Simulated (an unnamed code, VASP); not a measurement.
# CuF2: VASP beside the unnamed code

Wanted: the spread between two codes on one cell, functional and k mesh. Valence electrons are named where the data sets of a main pair hold unlike numbers.

Calculated with the unnamed code; plane waves, with VASP 6.6.1 beside it; PBEsol, LDA and PBEsol, spin-orbit coupling.

**1. The structure**

It takes space group P2_1/c (No. 14, monoclinic). The conventional cell has a = 3.320 Å, b = 4.540 Å, c = 5.343 Å, α = 90.00°, β = 121.44°, γ = 90.00°. Cu has 6 F at 1.91 to 2.31 Å nearest. Nearest to F lie 3 Cu at 1.91 to 2.31 Å. Farther neighbours and most contacts between anions are not listed.

**2. VASP: single point, PBEsol**

With cell and atoms fixed, the geometry can't cause a difference; cores, projectors, grids and the points listed under the comparison can.

Lines of VASP's logs that name or quote its potential files are left out.

Contents of INCAR:

```
SYSTEM = CuF2
PREC = Accurate
ENCUT = 520
EDIFF = 1E-05
NELM = 100
ISMEAR = 0
SIGMA = 0.05
LREAL = .FALSE.
ALGO = Normal
GGA = PS
NBANDS = 34
ISPIN = 2
MAGMOM = 0.6 -0.6 0 0 0 0
LMAXMIX = 4
LORBIT = 11
LWAVE = .FALSE.
LCHARG = .FALSE.
KPAR = 4
```

Contents of POSCAR:

```
CuF2
1.0
    3.3200000000      0.0000000000      0.0000000000
    0.0000000000      4.5400000000      0.0000000000
   -2.7868682953      0.0000000000      4.5589330534
Cu F
2 4
Direct
    0.0000000000      0.5000000000      0.5000000000
    0.0000000000      0.0000000000      0.0000000000
    0.2560000000      0.2000000000      0.8000000000
    0.7440000000      0.7000000000      0.7000000000
    0.7440000000      0.8000000000      0.2000000000
    0.2560000000      0.3000000000      0.3000000000
```

Contents of KPOINTS:

```
Automatic mesh
0
Gamma
8 6 6
0 0 0
```

The projector-augmented-wave data sets are Cu and F (PBE family, release 64).

Launch:

```console
mpirun -np 4 vasp_std
```

Numbers of over 12 decimals in the logs are rounded to 6 here.

The log of the run:

```text
[banner, memory and clock lines left out]
running    4 mpi-ranks, on    1 nodes
 distrk:  each k-point on    1 cores,    4 groups
 distr:  one band on    1 cores,    1 groups

 POSCAR found type information on POSCAR CuF
 POSCAR found :  2 types and       6 ions
|                                                                             |
|               ----> ADVICE to this user running VASP <----                  |
|                                                                             |
|     You enforced a specific xc type in the INCAR file but a different       |
|     [... a line on the potential file left out ...]
|     I HOPE YOU KNOW WHAT YOU ARE DOING!                                     |
|                                                                             |

 LDA part: xc-table for (Slater+PW92), standard interpolation
 POSCAR, INCAR and KPOINTS ok, starting setup
 FFT: planning ... GRIDC
 FFT: planning ... GRID_SOFT
 FFT: planning ... GRID
 WAVECAR not read
 entering main loop
       N       E                     dE             d eps       ncg     rms          rms(c)
DAV:   1     0.621137195589E+03    0.62114E+03   -0.24742E+04 14608   0.208E+03
DAV:   2     0.575412782102E+02   -0.56360E+03   -0.51647E+03 14954   0.489E+02
DAV:   3    -0.269466136424E+02   -0.84488E+02   -0.81069E+02 16170   0.208E+02
DAV:   4    -0.306741576641E+02   -0.37275E+01   -0.36967E+01 19528   0.474E+01
DAV:   5    -0.307330583526E+02   -0.58901E-01   -0.58806E-01 17504   0.566E+00    0.155E+01
DAV:   6    -0.258693372429E+02    0.48637E+01   -0.32159E+01 19230   0.100E+02    0.773E+00
DAV:   7    -0.252868483672E+02    0.58249E+00   -0.45822E+00 19480   0.759E+01    0.308E+00
DAV:   8    -0.252832092688E+02    0.36391E-02   -0.76313E-01 20672   0.733E+00    0.155E+00
DAV:   9    -0.252367783717E+02    0.46431E-01   -0.65503E-02 23122   0.832E+00    0.873E-01
DAV:  10    -0.252413182907E+02   -0.45399E-02   -0.22842E-02 21618   0.213E+00    0.414E-01
DAV:  11    -0.252407518887E+02    0.56640E-03   -0.25177E-03 21582   0.207E+00    0.939E-02
DAV:  12    -0.252408636963E+02   -0.11181E-03   -0.92435E-04 21378   0.373E-01    0.556E-02
DAV:  13    -0.252408760349E+02   -0.12339E-04   -0.17981E-04 20898   0.240E-01    0.223E-02
DAV:  14    -0.252408856098E+02   -0.95749E-05   -0.44022E-05 10646   0.768E-02
   1 F= -.25240886E+02 E0= -.25240645E+02  d E =-.481845E-03  mag=    -0.0000
```

OUTCAR, selected parts (step 2):

```text
ion  position               nearest neighbor table
   1  0.000  0.500  0.500-   4 1.91   6 1.91   5 1.93   3 1.93   4 2.31   6 2.31
   2  0.000  0.000  0.000-   3 1.91   5 1.91   4 1.93   6 1.93   5 2.31   3 2.31
   3  0.256  0.200  0.800-   2 1.91   1 1.93   2 2.31
   4  0.744  0.700  0.700-   1 1.91   2 1.93   1 2.31
   5  0.744  0.800  0.200-   2 1.91   1 1.93   2 2.31
   6  0.256  0.300  0.300-   1 1.91   2 1.93   1 2.31

  LATTYP: Found a simple monoclinic cell.
 ALAT       =     3.3200000000
 B/A-ratio  =     1.3674698795
 C/A-ratio  =     1.3825301205
 COS(beta)  =    -0.1161506982

 Subroutine GETGRP returns: Found  4 space group operations
 (whereof  2 operations were pure point group operations)

The static configuration has the point symmetry S_2 .
 The point group associated with its full space group is C_2h.

 Found    104 irreducible k-points:

   k-points           NKPTS =    104   k-points in BZ     NKDIM =    104   number of bands    NBANDS=     34

   dimension x,y,z NGX =    28 NGY =   36 NGZ =   40
   dimension x,y,z NGXF=    56 NGYF=   72 NGZF=   80

   ENCUT  =  520.0 eV  38.22 Ry    6.18 a.u.   6.17  8.44  9.93*2*pi/ulx,y,z

   NELECT =      50.0000    total number of electrons

 k-points in reciprocal lattice and weights: Automatic mesh
   0.00000000  0.00000000  0.00000000       0.003
   0.12500000  0.00000000  0.00000000       0.007
   0.25000000  0.00000000  0.00000000       0.007
   0.37500000  0.00000000 -0.00000000       0.007
   0.50000000  0.00000000  0.00000000       0.003
   0.00000000  0.16666667  0.00000000       0.007
   0.12500000  0.16666667  0.00000000       0.014
   0.25000000  0.16666667  0.00000000       0.014
   0.37500000  0.16666667 -0.00000000       0.014
[...]
0.37500000  0.50000000  0.50000000       0.007
   0.50000000  0.50000000  0.50000000       0.003

 average (electrostatic) potential at core
       1 -68.9345       2 -68.9345       3 -77.3745       4 -77.3745       5 -77.3745
       6 -77.3745

 E-fermi :   1.5258

 spin component 1
 k-point     1 :       0.0000    0.0000    0.0000
  band No.  band energies     occupation
    ...
     21       0.0331      1.00000
     22       0.3452      1.00000
     23       0.6262      1.00000
     24       1.1868      1.00000
     25       1.4996      0.77033
     26       2.3043      0.00000
     27       4.7357      0.00000
     28      10.0907      0.00000
     29      10.2164      0.00000
     30      11.0941      0.00000
    ...

 k-point     2 :       0.1250    0.0000    0.0000
  band No.  band energies     occupation
    ...
     21       0.1387      1.00000
     22       0.4813      1.00000
     23       0.5856      1.00000
     24       1.0423      1.00000
     25       1.3466      1.00000
     26       2.2874      0.00000
     27       5.2558      0.00000
     28      10.3202      0.00000
     29      10.5072      0.00000
     30      11.4010      0.00000
    ...

 k-point     3 :       0.2500    0.0000    0.0000
  band No.  band energies     occupation
    ...
     21       0.2874      1.00000
     22       0.4921      1.00000
     23       0.6709      1.00000
     24       0.7732      1.00000
     25       1.0455      1.00000
     26       2.2738      0.00000
     27       6.5681      0.00000
     28      10.4691      0.00000
     29      11.3426      0.00000
     30      12.0398      0.00000
    ...

 k-point     4 :       0.3750    0.0000   -0.0000
  band No.  band energies     occupation
    ...
     21       0.2678      1.00000
     22       0.4000      1.00000
     23       0.4757      1.00000
     24       0.5849      1.00000
     25       1.2431      1.00000
     26       2.2935      0.00000
     27       8.1976      0.00000
     28      10.5985      0.00000
     29      11.2592      0.00000
     30      11.6811      0.00000
    ...

 k-point     5 :       0.5000    0.0000    0.0000
  band No.  band energies     occupation
    ...
     21       0.1833      1.00000
     22       0.3440      1.00000
     23       0.4529      1.00000
     24       0.5427      1.00000
     25       1.3889      0.99995
     26       2.3124      0.00000
     27       9.4606      0.00000
     28      10.3673      0.00000
     29      10.7619      0.00000
     30      11.1275      0.00000
    ...

 k-point     6 :       0.0000    0.1667    0.0000
  band No.  band energies     occupation
    ...
     21       0.0496      1.00000
     22       0.3653      1.00000
     23       0.5869      1.00000
     24       1.1482      1.00000
     25       1.4597      0.96931
     26       2.2399      0.00000
     27       5.1185      0.00000
     28       9.6092      0.00000
     29      10.3708      0.00000
     30      11.2199      0.00000
    ...

  Total        0.0476901     -0.2674681     -0.3413560      0.0000000      0.0000000      0.0481498
  in kB        1.1119407     -6.2362776     -7.9590447      0.0000000      0.0000000      1.1226602
  external PRESSURE =      -4.3611272 kB  Pullay stress =       0.0000000 kB

  energy-cutoff  :      520.00
  volume of cell :       68.72
      direct lattice vectors                 reciprocal lattice vectors
     3.320000000  0.000000000  0.000000000     0.301204819  0.000000000  0.184126012
     0.000000000  4.540000000  0.000000000     0.000000000  0.220264317  0.000000000
    -2.786868295  0.000000000  4.558933053     0.000000000  0.000000000  0.219349569

 POSITION                                       TOTAL-FORCE (eV/Angst)
 -----------------------------------------------------------------------------------
     -1.39343      2.27000      2.27947         0.000000      0.000000      0.000000
      0.00000      0.00000      0.00000         0.000000      0.000000      0.000000
     -1.37957      0.90800      3.64715         0.006198      0.155357     -0.158332
      0.51927      3.17800      3.19125        -0.006198      0.155357      0.158332
      1.91271      3.63200      0.91179        -0.006198     -0.155357      0.158332
      0.01386      1.36200      1.36768         0.006198     -0.155357     -0.158332
 -----------------------------------------------------------------------------------
    total drift:                                0.000000      0.000000     -0.000000

  FREE ENERGIE OF THE ION-ELECTRON SYSTEM (eV)
  ---------------------------------------------------
  free  energy   TOTEN  =       -25.2408856098 eV

  energy  without entropy=      -25.2404037645  energy(sigma->0) =      -25.24064469

 total charge
# of ion       s       p       d       tot
------------------------------------------
    1        0.300   0.335   9.086   9.721
    2        0.300   0.335   9.086   9.721
    3        1.736   4.325   0.000   6.060
    4        1.736   4.325   0.000   6.060
    5        1.736   4.325   0.000   6.060
    6        1.736   4.325   0.000   6.060
--------------------------------------------------
tot          7.542  17.969  18.173  43.684

 magnetization (x)
# of ion       s       p       d       tot
------------------------------------------
    1       -0.004  -0.003   0.570   0.562
    2        0.004   0.003  -0.570  -0.562
    3        0.000  -0.000   0.000   0.000
    4       -0.000   0.000   0.000  -0.000
    5        0.000  -0.000   0.000   0.000
    6       -0.000   0.000   0.000  -0.000
--------------------------------------------------
tot          0.000   0.000   0.000   0.000

[... 1 further part left out ...]
```

The magnetic state follows from one typed start and may not be the lowest. The gap is read on the k-mesh alone, so it is an upper bound where the band edges lie off the mesh. The gap is under twice the smearing width, so the edge states are partly filled and the run can't tell a small gap from a semimetal. LASPH is off, so gradient terms of the non-spherical density inside the spheres are left out; for open d or f shells this can shift gaps and moments. The PAW data sets were made with PBE, which is usual practice but a small mismatch for other functionals.

(Continued in part 2 of 3.)

[Lines on the potential files, build, host, timing and source positions are cut from VASP's logs without a mark.]

[Logs are printed without paths, hosts, clocks, repeated set-up lines and the standing remarks that a program may print on its own settings, such as how far it seeks lower states.]

[Hosts, paths, dates, database ids (printed as entryN), source tags and the programs' standing remarks are cut or masked in the printed files.]

[VASP runs that did not converge can be left out without a line of their own.]
